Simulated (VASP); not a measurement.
# Ti (Fm-3m) in VASP: a series of runs

The runs below take Ti through single point, relaxation of cell and atoms, with PBEsol.

Everything below comes from runs of VASP 6.6.1. Logs are shortened: lines on timing, memory, paths and dates and some standing lists are left out, and cuts for length are marked.

### Step 1. The cell of the first run

The structure is cubic, space group Fm-3m (No. 225). Conventional cell: a = 4.058 Å, b = 4.058 Å, c = 4.058 Å, α = 90.00°, β = 90.00°, γ = 90.00°. Ti (site symmetry m-3m) has 12 Ti at 2.87 Å within 3.8 Å.

This isn't the form of Ti at room conditions, which is hcp.

### Step 2. Single point, PBEsol

Input file INCAR:

```
SYSTEM = Ti
ALGO = Normal
EDIFF = 1E-6
ENCUT = 500
GGA = PS
GGA_COMPAT = .False.
ISIF = 2
ISMEAR = 1
LASPH = .True.
LCHARG = .False.
LREAL = .False.
LWAVE = .False.
NBANDS = 32
NELM = 120
PREC = Accurate
SIGMA = 0.05
```

Input file KPOINTS:

```
k-points
0
Gamma
  4 4 4
  0 0 0
```

Input file POSCAR:

```
Ti
1.0
    4.0582446498      0.0000000000      0.0000000000
    0.0000000000      4.0582446498      0.0000000000
    0.0000000000      0.0000000000      4.0582446498
Ti
4
Direct
    0.0000000000      0.0000000000      0.0000000000
    0.0000000000      0.5000000000      0.5000000000
    0.5000000000      0.0000000000      0.5000000000
    0.5000000000      0.5000000000      0.0000000000
```

Potentials or basis: VASP PAW PBE potentials, release 64 (Ti_sv).

Launch:

```sh
$ cat potpaw_PBE.64/Ti_sv/POTCAR > POTCAR
$ mpirun -np 1 vasp_std > vasp.out
```

OUTCAR:

```text
SYSTEM = Ti
   EDIFF = 1E-6
   ENCUT = 500
   GGA = PS
   ISIF = 2
   ISMEAR = 1
   LASPH = .True.
   LREAL = .False.
   NELM = 120
   PREC = Accurate

 ion  position               nearest neighbor table
   1  0.000  0.000  0.000-   2 2.87   3 2.87   4 2.87   2 2.87   3 2.87   2 2.87   4 2.87   2 2.87
                             3 2.87   4 2.87   3 2.87   4 2.87
   2  0.000  0.500  0.500-   1 2.87   3 2.87   4 2.87   1 2.87   4 2.87   1 2.87   3 2.87   1 2.87
                             3 2.87   4 2.87   4 2.87   3 2.87
   3  0.500  0.000  0.500-   1 2.87   2 2.87   4 2.87   1 2.87   4 2.87   2 2.87   4 2.87   4 2.87
                             1 2.87   2 2.87   1 2.87   2 2.87
   4  0.500  0.500  0.000-   1 2.87   2 2.87   3 2.87   2 2.87   3 2.87   1 2.87   3 2.87   3 2.87
                             1 2.87   2 2.87   2 2.87   1 2.87

  LATTYP: Found a simple cubic cell.
 ALAT       =     4.0582446498

  Lattice vectors:

 A1 = (   4.0582446498,   0.0000000000,   0.0000000000)
 A2 = (   0.0000000000,   4.0582446498,   0.0000000000)
 A3 = (   0.0000000000,   0.0000000000,   4.0582446498)

Analysis of symmetry for initial positions (statically):
=====================================================================
 Subroutine PRICEL returns following result:

  LATTYP: Found a face centered cubic cell.
 ALAT       =     4.0582446498

  Lattice vectors:

 A1 = (   2.0291223249,  -2.0291223249,   0.0000000000)
 A2 = (   2.0291223249,   0.0000000000,   2.0291223249)
 A3 = (   0.0000000000,  -2.0291223249,   2.0291223249)

   4 primitive cells build up your supercell.

 Routine SETGRP: Setting up the symmetry group for a
 simple cubic supercell.

 Subroutine GETGRP returns: Found 48 space group operations
 (whereof 48 operations were pure point group operations)
 out of a pool of 48 trial point group operations.

The static configuration has the point symmetry O_h .

Analysis of symmetry for dynamics (positions and initial velocities):
=====================================================================
 Subroutine PRICEL returns following result:

  LATTYP: Found a face centered cubic cell.
 ALAT       =     4.0582446498

  Lattice vectors:

 A1 = (   2.0291223249,  -2.0291223249,   0.0000000000)
 A2 = (   2.0291223249,   0.0000000000,   2.0291223249)
 A3 = (   0.0000000000,  -2.0291223249,   2.0291223249)

   4 primitive cells build up your supercell.

 Routine SETGRP: Setting up the symmetry group for a
 simple cubic supercell.

 Subroutine GETGRP returns: Found 48 space group operations
 (whereof 48 operations were pure point group operations)
 out of a pool of 48 trial point group operations.

The dynamic configuration has the point symmetry O_h .

 Subroutine INISYM returns: Found 48 space group operations
 (whereof 48 operations are pure point group operations),
 and found     4 'primitive' translations

----------------------------------------------------------------------------------------

                                     Primitive cell

  volume of cell :      16.7092

  direct lattice vectors                    reciprocal lattice vectors
     2.029122325 -2.029122325  0.000000000     0.246411955 -0.246411955 -0.246411955
     2.029122325  0.000000000  2.029122325     0.246411955  0.246411955  0.246411955
     0.000000000 -2.029122325  2.029122325    -0.246411955 -0.246411955  0.246411955

  length of vectors
     2.869612312  2.869612312  2.869612312     0.426798026  0.426798026  0.426798026

  position of ions in fractional coordinates (direct lattice)
     0.000000000  0.000000000  0.000000000

  ion indices of the primitive-cell ions
   primitive index   ion index
                 1           1

----------------------------------------------------------------------------------------

 KPOINTS: k-points

Automatic generation of k-mesh.
 Grid dimensions read from file:
 generate k-points for:    4    4    4

 Generating k-lattice:

  Cartesian coordinates                     Fractional coordinates (reciprocal lattice)
     0.061602989  0.000000000  0.000000000     0.250000000  0.000000000  0.000000000
     0.000000000  0.061602989  0.000000000     0.000000000  0.250000000  0.000000000
     0.000000000  0.000000000  0.061602989     0.000000000  0.000000000  0.250000000

  Length of vectors
     0.061602989  0.061602989  0.061602989

  Shift w.r.t. Gamma in fractional coordinates (k-lattice)
     0.000000000  0.000000000  0.000000000

 Subroutine IBZKPT returns following result:
 ===========================================

 Found     10 irreducible k-points:

 Following reciprocal coordinates:
            Coordinates               Weight
  0.000000  0.000000  0.000000      1.000000
  0.250000  0.000000  0.000000      6.000000
  0.500000  0.000000  0.000000      3.000000
  0.250000  0.250000  0.000000     12.000000
  0.500000  0.250000  0.000000     12.000000
  0.500000  0.500000  0.000000      3.000000
  0.250000  0.250000  0.250000      8.000000
  0.500000  0.250000  0.250000     12.000000
  0.500000  0.500000  0.250000      6.000000
  0.500000  0.500000  0.500000      1.000000
   k-points           NKPTS =     10   k-points in BZ     NKDIM =     10   number of bands    NBANDS=     32
   number of dos      NEDOS =    301   number of ions     NIONS =      4
   total plane-waves  NPLWV =  27000
   dimension x,y,z NGX =    30 NGY =   30 NGZ =   30
   dimension x,y,z NGXF=    60 NGYF=   60 NGZF=   60
   ions per type =               4
   NGX,Y,Z   is equivalent  to a cutoff of  12.29, 12.29, 12.29 a.u.
   NGXF,Y,Z  is equivalent  to a cutoff of  24.58, 24.58, 24.58 a.u.
 SYSTEM =  Ti
   PREC   = accura    normal or accurate (medium, high low for compatibility)
   ISTART =      0    job   : 0-new  1-cont  2-samecut
   ICHARG =      2    charge: 1-file 2-atom 10-const
   ISPIN  =      1    spin polarized calculation?
   LNONCOLLINEAR =      F non collinear calculations
   LSORBIT =      F    spin-orbit coupling
   LASPH  =      T    aspherical Exc in radial PAW
   ENCUT  =  500.0 eV  36.75 Ry    6.06 a.u.   7.40  7.40  7.40*2*pi/ulx,y,z
   NELM   =    120;   NELMIN=  2; NELMDL= -5     # of ELM steps
   EDIFF  = 0.1E-05   stopping-criterion for ELM
   LREAL  =      F    real-space projection
   EDIFFG = 0.1E-04   stopping-criterion for IOM
   NSW    =      0    number of steps for IOM
   IBRION =     -1    ionic relax: 0-MD 1-quasi-New 2-CG
   NFREE  =      0    steps in history (QN), initial steepest desc. (CG)
   ISIF   =      2    stress and relaxation
   ISYM   =      2    0-nonsym 1-usesym 2-fastsym
   POTIM  = 0.5000    time-step for ionic-motion
   TEBEG  =    0.0;   TEEND  =   0.0 temperature during run
   PSTRESS=    0.0 pullay stress
   NELECT =      48.0000    total number of electrons
   NUPDOWN=      -1.0000    fix difference up-down
   EMIN   =  10.00;   EMAX   =-10.00  energy-range for DOS
   EFERMI =   0.00;   METHOD = LEGACY
   ISMEAR =     1;   SIGMA  =   0.05  broadening in eV -4-tet -1-fermi 0-gaus
   EFERMI_NEDOS =   21; number of points for ismear=-14 and -15
   IALGO  =     38    algorithm
   IMIX   =      4    mixing-type and parameters
     AMIX     =   0.40;   BMIX     =  1.00
     AMIX_MAG =   1.60;   BMIX_MAG =  1.00
  volume/ion in A,a.u.               =      16.71       112.76
  Fermi-wavevector in a.u.,A,eV,Ry     =   1.466055  2.770443 29.243249  2.149318
  Thomas-Fermi vector in A             =   2.581838
   LORBIT       =      0    0 simple, 1 ext, 2 COOP (PROOUT), +10 PAW based schemes
   GGA     = PS    functional components
   LHFCALC =     F    Hartree Fock is set to
   AEXX    =    0.0000 exact exchange contribution
   IVDW    =     0    specifies the selected vdW correction
   LEPSILON=     F    determine dielectric tensor
   LRPA    =     F    only Hartree local field effects (RPA)
 non-spin polarized calculation
 Methfessel and Paxton  Order N= 1 SIGMA  =   0.05
  energy-cutoff  :      500.00
  volume of cell :       66.84
 maximum number of plane-waves:      1743
 NGX is ok and might be reduce to    30

 number of electron      48.0000010 magnetization

 Free energy of the ion-electron system (eV)
  ---------------------------------------------------
  ext. energy  EPLUGINS =         0.00000000
  ---------------------------------------------------
  free energy    TOTEN  =       -33.22619257 eV

  energy without entropy =      -33.22015936  energy(sigma->0) =      -33.22418150

 E-fermi :   8.4541     XC(G=0): -11.8255

 val. band max:        8.4526061343   @ k =   0.5000   0.5000   0.0000
 cond. band min:       8.5674538009   @ k =   0.2500   0.2500   0.2500
 fundamental gap:      0.1148476665
 Fermi energy:         8.4540825668

 k-point     1 :       0.0000    0.0000    0.0000
  band No.  band energies     occupation
      1     -47.9343      2.00000
      2     -47.7416      2.00000
      3     -47.7416      2.00000
      4     -47.7416      2.00000
      5     -24.5528      2.00000
      6     -24.5528      2.00000
[... 24 lines left out ...]
     31      11.5263      0.00000
     32      12.2264      0.00000

 k-point     2 :       0.2500    0.0000    0.0000
  band No.  band energies     occupation
      1     -47.9062      2.00000
      2     -47.7699      2.00000
      3     -47.7413      2.00000
      4     -47.7413      2.00000
      5     -24.4890      2.00000
      6     -24.4890      2.00000
[... 24 lines left out ...]
     31      11.2521      0.00000
     32      11.5529      0.00000
[... 243 lines left out ...]
     31       9.6001      0.00000
     32       9.6001      0.00000

 k-point    10 :       0.5000    0.5000    0.5000
  band No.  band energies     occupation
      1     -47.7886      2.00000
      2     -47.7886      2.00000
      3     -47.7886      2.00000
      4     -47.7886      2.00000
      5     -24.6057      2.00000
      6     -24.6057      2.00000
[... 24 lines left out ...]
     31       9.2582     -0.00000
     32       9.2582     -0.00000

------------------------ aborting loop because EDIFF is reached ----------------------------------------

  FORCE on cell =-STRESS in cart. coord.  units (eV):
  Direction    XX          YY          ZZ          XY          YZ          ZX
  --------------------------------------------------------------------------------------
  -------------------------------------------------------------------------------------
  Total       -0.1514499     -0.1514499     -0.1514499      0.0000000     -0.0000000      0.0000000
  in kB       -3.6304882     -3.6304882     -3.6304882      0.0000000     -0.0000000      0.0000000
  external PRESSURE =      -3.6304882 kB  Pullay stress =       0.0000000 kB

 VOLUME and BASIS-vectors are now :
 -----------------------------------------------------------------------------
  energy-cutoff  :      500.00
  volume of cell :       66.84
      direct lattice vectors                 reciprocal lattice vectors
     4.058244650  0.000000000  0.000000000     0.246411955  0.000000000  0.000000000
     0.000000000  4.058244650  0.000000000     0.000000000  0.246411955  0.000000000
     0.000000000  0.000000000  4.058244650     0.000000000  0.000000000  0.246411955

 POSITION                                       TOTAL-FORCE (eV/Angst)
 -----------------------------------------------------------------------------------
      0.00000      0.00000      0.00000        -0.000000     -0.000000     -0.000000
      0.00000      2.02912      2.02912        -0.000000      0.000000      0.000000
      2.02912      0.00000      2.02912         0.000000     -0.000000     -0.000000
      2.02912      2.02912      0.00000        -0.000000     -0.000000     -0.000000
 -----------------------------------------------------------------------------------
    total drift:                                0.000000      0.000000     -0.000000

  FREE ENERGIE OF THE ION-ELECTRON SYSTEM (eV)
  ---------------------------------------------------
  free  energy   TOTEN  =       -33.2261925738 eV

  energy  without entropy=      -33.2201593649  energy(sigma->0) =      -33.22418150
```

Wall time 29 s (1 thread of Intel Xeon (Emerald Rapids), shared host); peak memory 0.17 GiB.

Results:

```yaml
Free_energy: -33.2262 eV
Pressure: -0.4 GPa
Band_gap_on_the_k_mesh: zero (bands 24 and 25 overlap by 1.29 eV)
```

Levels at points of the mesh, in eV from the Fermi level:
| k point | band 20 | band 21 | band 22 | band 23 | band 24 | band 25 | band 26 | band 27 |
| --- | --- | --- | --- | --- | --- | --- | --- | --- |
| (0.00, 0.00, 0.00) | -2.67 | -1.78 | -1.78 | -1.78 | 0.94 | 0.94 | 0.94 | 2.64 |
| (0.50, 0.00, 0.00) | -1.57 | -0.59 | -0.59 | -0.35 | -0.35 | -0.35 | -0.35 | 1.25 |
| (0.50, 0.50, 0.00) | -2.07 | -0.31 | -0.31 | -0.31 | -0.31 | 0.00 | 0.00 | 0.00 |
| (0.50, 0.50, 0.50) | -2.64 | 0.80 | 0.80 | 0.80 | 0.80 | 0.80 | 0.80 | 0.80 |

Caveat: the k points lie up to 0.39 Å⁻¹ apart, too coarse for converged energies and pressures of a metal; the PAW data sets were made with another functional, which shifts forces and pressure a little.

### Step 3. Relaxation of cell and atoms, PBEsol

This run uses another cell than the first one, of 17.61 Å³/atom.

Input file INCAR:

```
PREC = Accurate
ENCUT = 500
EDIFF = 1E-7
ISMEAR = 1
SIGMA = 0.05
LREAL = False
LASPH = True
NELM = 120
ALGO = Normal
ISIF = 3
LWAVE = False
LCHARG = False
GGA = PS
IBRION = 2
NSW = 80
EDIFFG = -0.01
GGA_COMPAT = False
NELMIN = 4
```

Input file KPOINTS:

```
Automatic mesh
0
Gamma
  4 4 4
```

Input file POSCAR:

```
Ti
1.0
    4.1300000000      0.0000000000      0.0000000000
    0.0000000000      4.1300000000      0.0000000000
    0.0000000000      0.0000000000      4.1300000000
Ti
4
Direct
    0.0000000000      0.0000000000      0.0000000000
    0.0000000000      0.5000000000      0.5000000000
    0.5000000000      0.0000000000      0.5000000000
    0.5000000000      0.5000000000      0.0000000000
```

Potentials or basis: VASP PAW PBE potentials, release 64 (Ti_sv).

Launch:

```sh
$ cat potpaw_PBE.64/Ti_sv/POTCAR > POTCAR
$ mpirun -np 1 vasp_std > vasp.out
```

Wall time 2.4 min (1 thread of Intel Xeon 8481C, shared host); peak memory 0.17 GiB.

The run converged. Its results:

```yaml
Free_energy: -33.2283 eV
Relaxed_volume: 16.66 Å³/atom
Relaxed_cell: a = 4.054 Å, b = 4.054 Å, c = 4.054 Å, α = 90.00°, β = 90.00°, γ = 90.00°
Space_group_after_relaxing_to_0.1_Å: Fm-3m (No. 225)
Energy_gained_by_relaxing: 16.7 meV/atom
Ionic_steps: 3
Pressure_after_relaxing: 0.0 GPa
```

The path:
```csv
step,energy change (eV),largest force (eV/Å),pressure (GPa),volume (Å³)
1,0.0000,0.0000,-5.50,70.44
2,-0.0434,0.0000,3.56,64.46
3,-0.0667,0.0000,-0.03,66.64
```

Final structure:
```
Ti
1.0
     4.05430    0.00000    0.00000
     0.00000    4.05430    0.00000
     0.00000    0.00000    4.05430
Ti
4
Direct
  0.00000 0.00000 0.00000
  0.00000 0.50000 0.50000
  0.50000 0.00000 0.50000
  0.50000 0.50000 0.00000
```

Levels at points of the mesh, in eV from the Fermi level:
```
           k point  band 20  band 21  band 22  band 23  band 24  band 25  band 26  band 27
(0.00, 0.00, 0.00)    -2.69    -1.79    -1.79    -1.79     0.94     0.94     0.94     2.65
(0.50, 0.00, 0.00)    -1.58    -0.59    -0.59    -0.35    -0.35    -0.35    -0.35     1.25
(0.50, 0.50, 0.00)    -2.07    -0.31    -0.31    -0.31    -0.31     0.00     0.00     0.00
(0.50, 0.50, 0.50)    -2.65     0.80     0.80     0.80     0.80     0.81     0.81     0.81
```

Caveat: the k points lie up to 0.39 Å⁻¹ apart in the final cell; the highest band isn't always empty, so the run may have too few bands; the PAW data sets were made with another functional, which shifts forces and pressure a little.

The gap in the log of VASP goes by the Fermi energy; the results here count the filled bands.

Checking the settings:

The output of one of the VASP runs behind these results (Ti, PBEsol, 4×4×4 mesh) holds a warning:

```
Your highest band is occupied at some k-points! Unless you are
performing a calculation for an insulator or semiconductor, without
unoccupied bands, you have included TOO FEW BANDS!! Please increase
the parameter NBANDS in file INCAR to ensure that the highest band
is unoccupied at all k-points. It is always recommended to include
a few unoccupied bands to accelerate the convergence of
molecular-dynamics runs (even for insulators or semiconductors),
since the presence of unoccupied bands improves wavefunction
prediction and helps to suppress 'band-crossings'.
```

With 28 bands the highest one wasn't always empty. A run without an empty band can't tell whether further states should be occupied, and if they should, its results are off.

The run was repeated with this line in the INCAR, and nothing else changed:

```
NBANDS = 40
```

The warning no longer appears.

|  | first run | second run |
| --- | --- | --- |
| energy per atom, σ → 0 (eV) | -8.3066 | -8.3066 |
| relaxed volume per atom (Å³) | 16.66 | 16.66 |
| relaxed length of the first cell vector (Å) | 4.054 | 4.054 |

Here the values hardly move, which could only be known by checking.

Both runs used VASP 6.6.1, the later one in a build with local bug fixes. The second took 52 s on one core of an Intel Xeon Platinum 8259CL, on a shared host.
